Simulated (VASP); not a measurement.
# A single sheet of CrBr2 in VASP, part 2 of 3

Aim: model a single sheet of CrBr2 by a slab and find how far its highest filled level lies below the vacuum.

VASP 6.6.1; PBEsol, spin-polarised from a ferromagnetic start (one magnetic atom a cell); plane waves and PAW (Br, Cr).

Still holding for the runs below: The cell holds one magnetic atom, so no antiferromagnetic order fits into it.

So far. Step 2 (Surface relaxation): The run ended after 9 ionic steps, 0.025 eV below its first step, once the forces on the free atoms met EDIFFG = -0.03.

## (3) Vacuum level and density of states

A static run writes the electrostatic potential without exchange and correlation (LVHAR), which is flat in the vacuum and gives the level to count from. The dipole correction cancels the field that unlike faces would set up across the vacuum.

Input file INCAR:

```
SYSTEM = CrBr2
PREC = Normal
ENCUT = 300
EDIFF = 1E-06
NELM = 120
ISMEAR = 0
SIGMA = 0.05
LREAL = .FALSE.
ALGO = Fast
GGA = PS
NBANDS = 24
ISPIN = 2
MAGMOM = 0 0 3
LMAXMIX = 4
LORBIT = 11
LWAVE = .TRUE.
LCHARG = .TRUE.
IDIPOL = 3
LDIPOL = .TRUE.
DIPOL = 0.5 0.5 0.5
LVHAR = .TRUE.
LVACPOTAV = .TRUE.
LELF = .TRUE.
NEDOS = 1500
```

Input file POSCAR:

```
CrBr2
1.0
    4.1683699850      0.0000000000      0.0000000000
    2.5597016450      3.2898686630      0.0000000000
    0.0000000000      0.0000000000     18.0160793074
Br Cr
2 1
Direct
    0.5274906002      0.5274906002      0.5799915138
    0.2784075988      0.2784075988      0.4200084862
    0.9029490990      0.9029490990      0.5000000000
```

Input file KPOINTS:

```
Automatic mesh
0
Gamma
7 7 1
0 0 0
```

Input file KPOINTS_OPT:

```
Line mode
14
Line-mode
Reciprocal
  0.00000000   0.00000000   0.00000000 GAMMA
  0.30977450  -0.30977450   0.00000000 X

  0.30977450  -0.30977450   0.00000000 X
  0.69022550   0.30977450   0.00000000 A1

  0.69022550   0.30977450   0.00000000 A1
  0.50000000   0.50000000   0.00000000 Y

  0.50000000   0.50000000   0.00000000 Y
  0.00000000   0.00000000   0.00000000 GAMMA
```

The projector-augmented-wave data sets are Br and Cr (PBE family, release 64).

On the command line:

```
$ mpirun -np 2 vasp_std
```

The log of the run:

```text
[banner, memory and clock lines left out]
running    2 mpi-ranks, on    1 nodes
 distrk:  each k-point on    2 cores,    1 groups
 distr:  one band on    1 cores,    2 groups

 POSCAR found type information on POSCAR BrCr
 POSCAR found :  2 types and       3 ions
 [... a notice as in an earlier step ...]

 LDA part: xc-table for (Slater+PW92), standard interpolation
 POSCAR, INCAR and KPOINTS ok, starting setup
 FFT: planning ... GRIDC
 FFT: planning ... GRID_SOFT
 FFT: planning ... GRID
 WAVECAR not read
 entering main loop
       N       E                     dE             d eps       ncg     rms          rms(c)
DAV:   1     0.122019789868E+03    0.12202E+03   -0.46121E+03  1536   0.388E+02
DAV:   2     0.211321343057E+01   -0.11991E+03   -0.11017E+03  1752   0.119E+02
DAV:   3    -0.151150141142E+02   -0.17228E+02   -0.16960E+02  2072   0.521E+01
[... 13 lines left out ...]
RMM:  17    -0.154886216534E+02   -0.36171E-03   -0.12431E-04  2166   0.482E-02    0.269E-02
RMM:  18    -0.154889290237E+02   -0.30737E-03   -0.65159E-05  2138   0.268E-02    0.797E-03
RMM:  19    -0.154891154632E+02   -0.18644E-03   -0.21996E-05  2067   0.163E-02    0.786E-03
RMM:  20    -0.154892330848E+02   -0.11762E-03   -0.18694E-05  2106   0.159E-02    0.517E-03
RMM:  21    -0.154892627325E+02   -0.29648E-04   -0.60016E-06  2043   0.900E-03    0.222E-03
RMM:  22    -0.154892878612E+02   -0.25129E-04   -0.25743E-06  1993   0.561E-03    0.322E-03
RMM:  23    -0.154893028949E+02   -0.15034E-04   -0.17562E-06  1997   0.524E-03    0.565E-04
RMM:  24    -0.154893069957E+02   -0.41008E-05   -0.62358E-07  1858   0.322E-03    0.877E-04
RMM:  25    -0.154893103866E+02   -0.33909E-05   -0.22749E-07  1760   0.251E-03    0.582E-04
RMM:  26    -0.154893124695E+02   -0.20828E-05   -0.13275E-07  1738   0.172E-03    0.277E-04
RMM:  27    -0.154893133294E+02   -0.85992E-06   -0.42285E-08  1642   0.126E-03
|                                                                             |
|           W    W    AA    RRRRR   N    N  II  N    N   GGGG   !!!           |
|           W    W   A  A   R    R  NN   N  II  NN   N  G    G  !!!           |
|           W    W  A    A  R    R  N N  N  II  N N  N  G       !!!           |
|           W WW W  AAAAAA  RRRRR   N  N N  II  N  N N  G  GGG   !            |
|           WW  WW  A    A  R   R   N   NN  II  N   NN  G    G                |
|           W    W  A    A  R    R  N    N  II  N    N   GGGG   !!!           |
|                                                                             |
|     Did not find any points to average over, which means that no vacuum     |
|     field-free region was found. Please increase the size of  your cell     |
|     in the dimension of the dipole correction to obtain accurate            |
|     workfunction values.                                                    |
|                                                                             |

   1 F= -.15489313E+02 E0= -.15489313E+02  d E =-.401015E-11  mag=     4.0000
 Start KPOINTS_OPT (optional k-point list driver)
k-point batch [1-16\56]
       N       E                     dE             ncg
DAV:   1    -0.431347601560E+03   -0.51660E+04     1536
DAV:   2    -0.226932431501E+04   -0.18380E+04     1808
DAV:   3    -0.252854223285E+04   -0.25922E+03     2016
DAV:   4    -0.253589024108E+04   -0.73480E+01     1784
DAV:   5    -0.253604863720E+04   -0.15840E+00     2080
DAV:   6    -0.253605360316E+04   -0.49660E-02     1920
DAV:   7    -0.253605377932E+04   -0.17616E-03     2136
DAV:   8    -0.253605378777E+04   -0.84540E-05     1704
DAV:   9    -0.253605378806E+04   -0.29036E-06     1448
[...]
k-point batch [49-56\56]
       N       E                     dE             ncg
DAV:   1     0.249886940194E+04   -0.76660E+03      768
DAV:   2     0.159535437182E+04   -0.90352E+03      896
DAV:   3     0.145317250363E+04   -0.14218E+03      984
DAV:   4     0.144924564900E+04   -0.39269E+01      880
DAV:   5     0.144916154921E+04   -0.84100E-01     1000
DAV:   6     0.144915843839E+04   -0.31108E-02      992
DAV:   7     0.144915835119E+04   -0.87201E-04     1008
DAV:   8     0.144915834789E+04   -0.32978E-05      808
DAV:   9     0.144915834773E+04   -0.15663E-06      744
 writing wavefunctions
```

Run time: 2.2 min. Hardware: 2 MPI ranks of AMD EPYC 7R43, shared host; peak memory 0.33 GiB.

From OUTCAR (step 3):

```text
 Found     16 irreducible k-points:

   k-points           NKPTS =     16   k-points in BZ     NKDIM =     16   number of bands    NBANDS=     24

   NELECT =      20.0000    total number of electrons

 E-fermi :  -2.3788

 spin component 1
 k-point     1 :       0.0000    0.0000    0.0000
  band No.  band energies     occupation
    ...
      8      -5.1066      1.00000
      9      -4.0937      1.00000
     10      -3.6937      1.00000
     11      -3.5256      1.00000
     12      -2.5951      1.00000
     13      -1.5523      0.00000
     14       0.3453      0.00000
     15       0.9684      0.00000
     16       2.1156      0.00000
     17       2.3035      0.00000
    ...

 k-point     2 :       0.1429   -0.0000    0.0000
  band No.  band energies     occupation
    ...
      8      -5.3112      1.00000
      9      -3.7825      1.00000
     10      -3.6330      1.00000
     11      -3.3707      1.00000
     12      -2.7448      1.00000
     13      -1.9296      0.00000
     14       0.9961      0.00000
     15       1.5409      0.00000
     16       2.3943      0.00000
     17       2.5628      0.00000
    ...

 k-point     3 :       0.2857   -0.0000    0.0000
  band No.  band energies     occupation
    ...
      8      -5.5068      1.00000
      9      -3.6850      1.00000
     10      -3.5917      1.00000
     11      -3.3010      1.00000
     12      -2.7983      1.00000
     13      -2.0047      0.00000
     14       1.6883      0.00000
     15       2.0242      0.00000
     16       2.9897      0.00000
     17       3.1350      0.00000
    ...

 k-point     4 :       0.4286    0.0000    0.0000
  band No.  band energies     occupation
    ...
      8      -5.6611      1.00000
      9      -3.7702      1.00000
     10      -3.6831      1.00000
     11      -3.4431      1.00000
     12      -2.6039      1.00000
     13      -1.7049      0.00000
     14       1.3993      0.00000
     15       1.6246      0.00000
     16       3.8231      0.00000
     17       4.1086      0.00000
    ...

  Total       -0.6354555     -0.8793009     -0.0443325      0.1567017      0.0334504      0.0684090
  in kB       -4.1208864     -5.7022070     -0.2874934      1.0161999      0.2169236      0.4436279
  external PRESSURE =      -3.3701956 kB  Pullay stress =       0.0000000 kB

 POSITION                                       TOTAL-FORCE (eV/Angst)
 -----------------------------------------------------------------------------------
      3.54899      1.73537     10.44917         0.023634      0.011557     -0.005188
      1.87315      0.91592      7.56691        -0.023634     -0.011557      0.005188
      6.07511      2.97058      9.00804         0.000000     -0.000000      0.000000
 -----------------------------------------------------------------------------------
    total drift:                                0.000018      0.000009      0.000002

  FREE ENERGIE OF THE ION-ELECTRON SYSTEM (eV)
  ---------------------------------------------------
  free  energy   TOTEN  =       -15.4893133294 eV

  energy  without entropy=      -15.4893133294  energy(sigma->0) =      -15.48931333

 vacuum level on the upper side and lower side of the slab         2.388         2.388

 total charge
# of ion       s       p       d       tot
------------------------------------------
    1        1.602   3.231   0.023   4.856
    2        1.602   3.231   0.023   4.856
    3        0.296   0.335   4.262   4.893
--------------------------------------------------
tot          3.500   6.798   4.307  14.605

 magnetization (x)
# of ion       s       p       d       tot
------------------------------------------
    1        0.001  -0.035   0.011  -0.023
    2        0.001  -0.035   0.011  -0.023
    3        0.060   0.036   3.640   3.737
--------------------------------------------------
tot          0.061  -0.033   3.662   3.690

[... 8 parts as in an earlier step ...]

[... 10 further parts left out ...]
```

With spin, VASP writes an ELF for each channel.

This step gave:

```yaml
electronic_cycles: 27
fermi_energy: -2.379 eV
moment_of_the_cell_from_the_last_line_of_the_log: 4 μB
least_gap_on_mesh_and_path: 0.5007 eV
least_direct_gap_on_mesh_and_path: 0.6514 eV
vacuum_levels: 2.388, 2.388 eV
ionisation_potentials_of_the_upper_and_lower_face: 4.966, 4.966 eV
electron_affinities_of_the_upper_and_lower_face: 4.465, 4.465 eV
```

Spin up. The electronic bands at the labelled points (eV, zero at the valence-band top; v1 is the highest filled band, c1 the lowest empty one):

| point | v4 | v3 | v2 | v1 | c1 | c2 | c3 | c4 |
| --- | --- | --- | --- | --- | --- | --- | --- | --- |
| Γ | -1.52 | -1.12 | -0.95 | -0.02 | 1.03 | 2.92 | 3.55 | 4.69 |
| 0.54 of the way | -1.11 | -0.97 | -0.64 | -0.33 | 0.65 | 4.56 | 4.69 | 5.21 |
| X | -1.15 | -1.04 | -0.68 | -0.23 | 0.76 | 4.75 | 5.31 | 6.77 |
| 0.46 of the way | -1.22 | -1.13 | -0.88 | 0.00 | 0.93 | 3.98 | 4.07 | 6.50 |
| A1 | -1.15 | -1.04 | -0.68 | -0.23 | 0.76 | 4.75 | 5.31 | 6.77 |
| 0.46 of the way | -1.12 | -0.85 | -0.84 | -0.10 | 0.56 | 5.21 | 5.40 | 6.67 |
| Y | -1.55 | -0.91 | -0.73 | 0.00 | 0.98 | 4.33 | 4.71 | 6.25 |
| 0.46 of the way | -1.53 | -0.97 | -0.56 | -0.33 | 0.99 | 4.13 | 4.66 | 5.50 |
| Γ | -1.52 | -1.12 | -0.95 | -0.02 | 1.03 | 2.92 | 3.55 | 4.69 |

Of the projections kept (Br, Cr), the largest for each band there; the rest of the weight can lie on other orbitals:

| point | v4 | v3 | v2 | v1 | c1 | c2 | c3 | c4 |
| --- | --- | --- | --- | --- | --- | --- | --- | --- |
| Γ | Cr 0.95 | Cr 0.99 | Cr 0.97 | Cr 0.75 | Cr 0.67 | Cr 0.55 | Cr 0.56 | Br 0.63 |
| X | Cr 0.98 | Cr 0.96 | Cr 0.91 | Cr 0.88 | Cr 0.77 | Cr 0.60 | Br 0.52 | Br 0.70 |
| A1 | Cr 0.98 | Cr 0.96 | Cr 0.91 | Cr 0.88 | Cr 0.77 | Cr 0.60 | Br 0.52 | Br 0.70 |
| Y | Cr 0.92 | Cr 1.00 | Cr 0.99 | Cr 0.84 | Cr 0.67 | Cr 0.62 | Br 0.60 | Cr 0.54 |
| Γ | Cr 0.95 | Cr 0.99 | Cr 0.97 | Cr 0.75 | Cr 0.67 | Cr 0.55 | Cr 0.56 | Br 0.63 |

The density of states has structure finer than the step of the table below, so its rows give means over 1 eV, whole bins alone (the curve runs from -12.0 to 8.49 eV). Peaks (eV: height): total up -4.9: 4.94, -1.1: 7.38, 5.1: 5.16, 7.2: 4.62; total down -3.0: 5.52, 2.5: 7.77, 2.8: 5.91, 8.2: 4.87; Br p up -4.9: 2.28, -3.7: 1.76, -3.5: 1.83, -3.2: 1.87; Br p down -4.2: 1.76, -3.5: 1.74, -3.3: 2.40, -3.0: 3.32; Cr s up 4.3: 0.560, 4.6: 0.352, 4.9: 0.365, 5.1: 0.374.

Density of states against energy, zero at the valence-band top; means over each step; values in states/eV/cell:

| energy (eV) | total up | total down | Br p up | Br p down | Cr s up | Cr d up | Cr d down |
| --- | --- | --- | --- | --- | --- | --- | --- |
| -7 | 0 | 0 | 0 | 0 | 0 | 0 | 0 |
| -6 | 0.377 | 0.00243 | 0.156 | 0.00110 | 0.0465 | 0.0249 | 7.9e-5 |
| -5 | 1.58 | 1.59 | 0.700 | 0.760 | 0.0701 | 0.117 | 0.0480 |
| -4 | 2.25 | 1.71 | 1.04 | 0.902 | 0.00918 | 0.405 | 0.128 |
| -3 | 1.83 | 2.71 | 1.03 | 1.61 | 0.00344 | 0.141 | 0.122 |
| -2 | 0.104 | 0.0176 | 0.00869 | 0.0116 | 0.00189 | 0.0783 | 0 |
| -1 | 2.89 | 0 | 0.138 | 0 | 0.0177 | 2.43 | 0 |
| 0 | 1.01 | 0 | 0.142 | 0 | 0.0143 | 0.738 | 0 |
| 1 | 0.992 | 0.105 | 0.193 | 0.00252 | 1.2e-4 | 0.639 | 0.0750 |
| 2 | 0 | 2.50 | 0 | 0.0784 | 0 | 0 | 1.95 |
| 3 | 0.0676 | 2.39 | 0.00450 | 0.135 | 0.00784 | 0.00420 | 1.91 |
| 4 | 0.834 | 0.163 | 0.0642 | 0.00576 | 0.102 | 0.0214 | 0.0208 |
| 5 | 1.51 | 1.46 | 0.144 | 0.0661 | 0.144 | 0.0289 | 0.0514 |
| 6 | 1.44 | 1.68 | 0.0704 | 0.117 | 0.0231 | 0.0251 | 0.0607 |
| 7 | 2.20 | 1.96 | 0.101 | 0.0931 | 0.0119 | 0.0692 | 0.0643 |

Zero at the Fermi level. The planar average of the electrostatic potential by height:

| height (Å) | planar average of the electrostatic potential (eV) |
| --- | --- |
| 0.0 | 4.77 |
| 0.5 | 4.77 |
| 1.0 | 4.77 |
| 1.5 | 4.77 |
| 2.0 | 4.77 |
| 2.5 | 4.77 |
| 3.0 | 4.77 |
| 3.5 | 4.77 |
| 4.0 | 4.77 |
| 4.5 | 4.77 |
| 5.0 | 4.76 |
| 5.5 | 4.71 |
| 6.0 | 4.49 |
| 6.5 | 3.41 |
| 7.0 | -2.14 |
| 7.5 | -6.62 |
| 8.0 | -6.00 |
| 8.5 | -3.07 |
| 9.0 | -4.03 |
| 9.5 | -3.09 |
| 10.0 | -5.88 |
| 10.5 | -6.67 |
| 11.0 | -2.38 |
| 11.5 | 3.35 |
| 12.0 | 4.47 |
| 12.5 | 4.71 |
| 13.0 | 4.76 |
| 13.5 | 4.77 |
| 14.0 | 4.77 |
| 14.5 | 4.77 |
| 15.0 | 4.77 |
| 15.5 | 4.77 |
| 16.0 | 4.77 |
| 16.5 | 4.77 |
| 17.0 | 4.77 |
| 17.5 | 4.77 |

Density of states in the PAW spheres, an atom over height of the layer and energy from the Fermi level.

Ten even steps from '0' (0.00 states/eV) to '9' (3.86 states/eV), each cell a mean:
```
020
000
040
030
090
030
000
000
101
303
313
212
212
212
212
101
000
000
000
000
000
000
```
Columns: height of the layer (Å) from 7.6 to 10.4; rows upwards: energy from the Fermi level (eV) from -7.9 to 0.5.

Spin down. Electronic bands along the path, in eV, zero at the valence-band top; v1 is the highest filled band, c1 the lowest empty one:

| point | v4 | v3 | v2 | v1 | c1 | c2 | c3 | c4 |
| --- | --- | --- | --- | --- | --- | --- | --- | --- |
| Γ | -3.42 | -2.85 | -2.57 | -2.48 | 1.54 | 2.05 | 2.24 | 2.82 |
| 0.54 of the way | -4.29 | -3.10 | -3.06 | -2.86 | 2.18 | 2.26 | 2.35 | 2.55 |
| X | -4.49 | -3.77 | -3.30 | -2.97 | 2.18 | 2.34 | 2.50 | 2.74 |
| 0.46 of the way | -4.04 | -3.34 | -3.31 | -2.96 | 1.81 | 2.36 | 2.49 | 2.96 |
| A1 | -4.49 | -3.77 | -3.30 | -2.97 | 2.18 | 2.34 | 2.50 | 2.74 |
| 0.46 of the way | -4.10 | -3.87 | -3.12 | -3.09 | 1.91 | 2.37 | 2.59 | 2.66 |
| Y | -3.52 | -3.29 | -3.06 | -3.00 | 1.33 | 2.56 | 2.80 | 2.86 |
| 0.46 of the way | -3.55 | -3.33 | -2.81 | -2.70 | 1.41 | 2.50 | 2.69 | 2.76 |
| Γ | -3.42 | -2.85 | -2.57 | -2.48 | 1.54 | 2.05 | 2.24 | 2.82 |

Of the projections kept (Br, Cr), the largest for each band there; the rest of the weight can lie on other orbitals:

| point | v4 | v3 | v2 | v1 | c1 | c2 | c3 | c4 |
| --- | --- | --- | --- | --- | --- | --- | --- | --- |
| Γ | Br 0.87 | Br 0.97 | Br 0.93 | Br 0.99 | Cr 0.93 | Cr 0.91 | Cr 0.98 | Cr 0.88 |
| X | Br 0.86 | Br 0.91 | Br 0.80 | Br 0.95 | Cr 0.97 | Cr 0.96 | Cr 0.93 | Cr 0.87 |
| A1 | Br 0.86 | Br 0.91 | Br 0.80 | Br 0.95 | Cr 0.97 | Cr 0.96 | Cr 0.93 | Cr 0.87 |
| Y | Br 0.71 | Br 0.90 | Br 0.95 | Br 0.91 | Cr 0.91 | Cr 0.94 | Cr 0.99 | Cr 0.85 |
| Γ | Br 0.87 | Br 0.97 | Br 0.93 | Br 0.99 | Cr 0.93 | Cr 0.91 | Cr 0.98 | Cr 0.88 |

Spin density in the ca plane at fractional y = 0.278, with atoms of Br within 0.2 Å of it.

Ten even steps from '0' (-0.025 e/Å³) to '9' (0.059 e/Å³), each cell a mean:
```
22222222222222222233455432222222222222222222
22222222222222222334677531122222222222222222
22222222222222223334799531122222222222222222
22222222222222233334698521233322222222222222
22222222222222333332356432333322222222222222
22222222222222334520034433333322222222222222
22222222222222334431013333333222222222222222
22222222222222232244222333322222222222222222
22222222222222222244323332222222222222222222
22222222222222222233333332222222222222222222
```
Columns run along c (18.0 Å), rows up along a (4.2 Å). Atoms in or near the plane, at fractional coordinates: Br at (0.42, 0.28).

ELF of up spins in the ca plane at fractional y = 0.278, with atoms of Br within 0.2 Å of it. It is the smooth field of the valence electrons, not physical close to the nuclei.

Ten even steps from '0' (0.00) to '9' (0.91), each cell a mean:
```
00000000000000012443111246653110000000000000
00000000000000000001112478876310000000000000
00000000000000000111112699997522100000000000
00000000000011124554212589998521100000000000
00000000000001368998621378987545000000000000
00000000000042589998851135665213000000000000
00000000000024689966872012221000000000000000
00000000000002589977972000000000000000000000
00000000000032479999961000000000000000000000
00000000000011257898620011110000000000000000
```
Columns run along c (18.0 Å), rows up along a (4.2 Å). Atoms in or near the plane, at fractional coordinates: Br at (0.42, 0.28).

Electrostatic potential energy in the ca plane at fractional y = 0.278, with atoms of Br within 0.2 Å of it. With pseudopotentials it is smooth inside the atoms' cores, unlike the true potential.

Ten even steps from '0' (-26 eV) to '9' (2 eV), each cell a mean:
```
99999999999999999999999988899999999999999999
99999999999999999999988876689999999999999999
99999999999999999999887751379999999999999999
99999999999999999998887751379999999999999999
99999999999999999756788876789999999999999999
99999999999999997100488888999999999999999999
99999999999999984000179999999999999999999999
99999999999999984000179999999999999999999999
99999999999999997100489999999999999999999999
99999999999999999767899999999999999999999999
```
Columns run along c (18.0 Å; values clipped at the 3rd and 97th percentile), rows up along a (4.2 Å). Atoms in or near the plane, at fractional coordinates: Br at (0.42, 0.28).

The map of layer states is cut here 0.5 eV above the Fermi level, so it leaves out the states above that.

The vacuum level lies 4.97 eV above the highest filled level at the upper face; both faces agree, as the slab has next to no dipole.

The program found no field-free point at its default tolerance, but its printed level agrees with the flat part of the planar average.

## Going back: LASPH was left off

The input of the density-of-states run in step 3 doesn't set LASPH, which is off by default. Inside the PAW spheres, exchange and correlation then miss part of what the density's non-spherical shape contributes. That usually matters most for d and f shells, such as those of Cr, and VASP doesn't warn of it.

The log of the same run has this warning:

```text
 -----------------------------------------------------------------------------
|                                                                             |
|           W    W    AA    RRRRR   N    N  II  N    N   GGGG   !!!           |
|           W    W   A  A   R    R  NN   N  II  NN   N  G    G  !!!           |
|           W    W  A    A  R    R  N N  N  II  N N  N  G       !!!           |
|           W WW W  AAAAAA  RRRRR   N  N N  II  N  N N  G  GGG   !            |
|           WW  WW  A    A  R   R   N   NN  II  N   NN  G    G                |
|           W    W  A    A  R    R  N    N  II  N    N   GGGG   !!!           |
|                                                                             |
|     Did not find any points to average over, which means that no vacuum     |
|     field-free region was found. Please increase the size of  your cell     |
|     in the dimension of the dipole correction to obtain accurate            |
|     workfunction values.                                                    |
|                                                                             |
 -----------------------------------------------------------------------------
```

Levels are measured from the potential in the vacuum, so it has to be flat there. Widening the vacuum shows whether it was wide enough.

The rerun turns LASPH on and has 16 Å more vacuum, with the slab unchanged. Its thresholds are tighter too, and the first input is also run with tightened thresholds, to tell their effect from the setting's. Gentler mixing helps it to converge. Changes to INCAR:

```diff
-EDIFF = 1E-06
+EDIFF = 1E-08
-NELM = 120
+NELM = 500
-ALGO = Fast
+ALGO = Normal
+AMIN = 0.01
+AMIX = 0.1
+BMIX = 1
+AMIX_MAG = 0.4
+BMIX_MAG = 1
+LASPH = .TRUE.
```

Started by `mpirun -np 2 vasp_std`, it ends with:

```text
DAV:  58    -0.155078641305E+02   -0.11119E-06   -0.13995E-10  1408   0.716E-05    0.317E-05
DAV:  59    -0.155078642326E+02   -0.10208E-06   -0.36808E-10  1400   0.792E-05    0.168E-05
DAV:  60    -0.155078642398E+02   -0.72482E-08   -0.19304E-10  1520   0.569E-05
```

The runs side by side:

| run | LASPH | cell height (Å) | gap (eV) | direct gap (eV) | largest atomic moment (μB) | valence top below the vacuum, upper face (eV) | wall time |
| --- | --- | --- | --- | --- | --- | --- | --- |
| first run | off | 18.0 | 0.501 | 0.651 | 3.737 | 4.966 | 2.2 min |
| tighter thresholds and a steadier solver | off | 18.0 | 0.501 | 0.651 | 3.737 | 4.966 | 1.9 min |
| test | on | 26.0 | 0.553 | 0.701 | 3.733 | 4.973 | 2.8 min |
| rerun | on | 34.0 | 0.553 | 0.700 | 3.733 | 4.972 | 4.1 min |

The last two rows agree within 0.001 eV and 0.001 μB, so these results are converged in these settings to about that. The rerun's log still has the warning on the vacuum. The first run was on 2 MPI ranks of AMD EPYC 7R43 (Zen 3), shared host. The new runs used another build of VASP 6.6.1, on 2 MPI ranks of AMD EPYC (Zen 3) in a virtual machine, shared host.

The gap goes from 0.501 to 0.553 eV (+10.5 %) and the direct gap goes from 0.651 to 0.700 eV (+7.5 %). The new values replace the first ones. The other numbers above are still those of the first settings.

(Continued in part 3 of 3.)

[Lines on the potential files, build, host, timing and source positions are cut from VASP's logs without a mark.]

[Logs are printed without paths, hosts, clocks, repeated set-up lines and the standing remarks that a program may print on its own settings, such as how far it seeks lower states.]

[Hosts, paths, dates, database ids (printed as entryN), source tags and the programs' standing remarks are cut or masked in the printed files.]

[In band tables of VASP the shares of atoms and orbitals are scaled to a sum of 1 inside the atoms' spheres.]

[Runs that stopped without an error message from VASP are left out.]
